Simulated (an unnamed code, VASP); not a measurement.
## Ir in VASP and in the unnamed code

Contents of INCAR:

```
PREC = Accurate
ENCUT = 600
EDIFF = 1E-6
ISMEAR = 0
SIGMA = 0.1
LREAL = False
LASPH = True
NELM = 80
ALGO = Fast
ISIF = 3
LWAVE = False
LCHARG = False
GGA = PS
IBRION = 2
NSW = 100
EDIFFG = -0.01
```

The input KPOINTS:

```
regular mesh
0
Gamma
  12 12 10
```

Contents of POSCAR:

```
Ir
1.0
    4.2285370282      0.0000000000      0.0000000000
   -2.1142685141      3.6620204873      0.0000000000
    0.0000000000      0.0000000000      4.8007405458
Ir
4
Direct
    0.0000000000      0.0000000000      0.2500000000
    0.0000000000      0.0000000000      0.7500000000
    0.3333333333      0.6666666667      0.7500000000
    0.6666666667      0.3333333333      0.2500000000
```

Input for the unnamed code:

```yaml
crystal:
  lattice:
    - [4.2285370282, 0.0, 0.0]
    - [-2.1142685141, 3.6620204873, 0.0]
    - [0.0, 0.0, 4.8007405458]
  atoms:
    - { symbol: Ir, position: [0.0, 0.0, 0.25] }
    - { symbol: Ir, position: [0.0, 0.0, 0.75] }
    - { symbol: Ir, position: [0.3333333333, 0.6666666667, 0.75] }
    - { symbol: Ir, position: [0.6666666667, 0.3333333333, 0.25] }
basis:
  ecutwfc: 420
kpoints:
  mp_grid: { grid: [12, 12, 10] }
hamiltonian:
  xc: pbesol
scf:
  occupations: { method: gaussian, width: 0.1 }
output:
  forces: true
  stress: true
  eigenvalues: true
relax:
  adjacent_minimum: "off"
  f_tol: 0.01
  max_steps: 80
  cell: { stress_tol: 0.05 }
```

Alike in both runs: task relaxation of cell and atoms; functional PBEsol; k mesh 12 × 12 × 10; occupations gaussian, width 0.1 eV; no spin polarisation.

|  | VASP | unnamed code |
| --- | --- | --- |
| version | VASP 6.6.1 | unnamed code |
| potentials or method | VASP PAW PBE potentials, release 64 (Ir), cutoff 600 eV | scalar-relativistic, plane waves, PAW |
| valence electrons in the cell | 36 | 68 |

The unnamed code gave:

* gap on the k mesh at the Fermi level, each at its own relaxed structure (eV): none
* relaxed volume (Å³/atom): 18.62
* relaxed cell length with the largest relative difference (Å): 4.810

Q: Which values does VASP return?

A: gap on the k mesh at the Fermi level, each at its own relaxed structure (eV): none; relaxed volume (Å³/atom): 18.64; relaxed cell length with the largest relative difference (Å): 4.817.

VASP's potentials were made for PBE, not for PBEsol. A gap of «none» marks a metal or a gap that the smearing closes. VASP's potentials hold 36 valence electrons a cell and the unnamed code's 68, so a difference there can come from the potentials and not from the codes.

Neither program's run includes spin-orbit coupling. Noted on VASP's run: too few bands were computed for a metal, which may touch its energy and stress.

Follow-up:

The output of the VASP run above holds a warning:

```
Your highest band is occupied at some k-points! Unless you are
performing a calculation for an insulator or semiconductor, without
unoccupied bands, you have included TOO FEW BANDS!! Please increase
the parameter NBANDS in file INCAR to ensure that the highest band
is unoccupied at all k-points. It is always recommended to include
a few unoccupied bands to accelerate the convergence of
molecular-dynamics runs (even for insulators or semiconductors),
since the presence of unoccupied bands improves wavefunction
prediction and helps to suppress 'band-crossings'.
```

With 22 bands the highest one wasn't always empty. A run without an empty band can't tell whether further states should be occupied, and if they should, its results are off.

So the calculation was run again with this line in the INCAR, all else as before:

```
NBANDS = 31
```

The warning no longer appears.

|  | first run | second run |
| --- | --- | --- |
| relaxed volume per atom (Å³) | 18.64 | 18.64 |
| relaxed length of the third cell vector (Å) | 4.817 | 4.817 |

Here the values hardly move, which could only be known by checking.

Both runs used VASP 6.6.1, the later one in a build with local bug fixes.
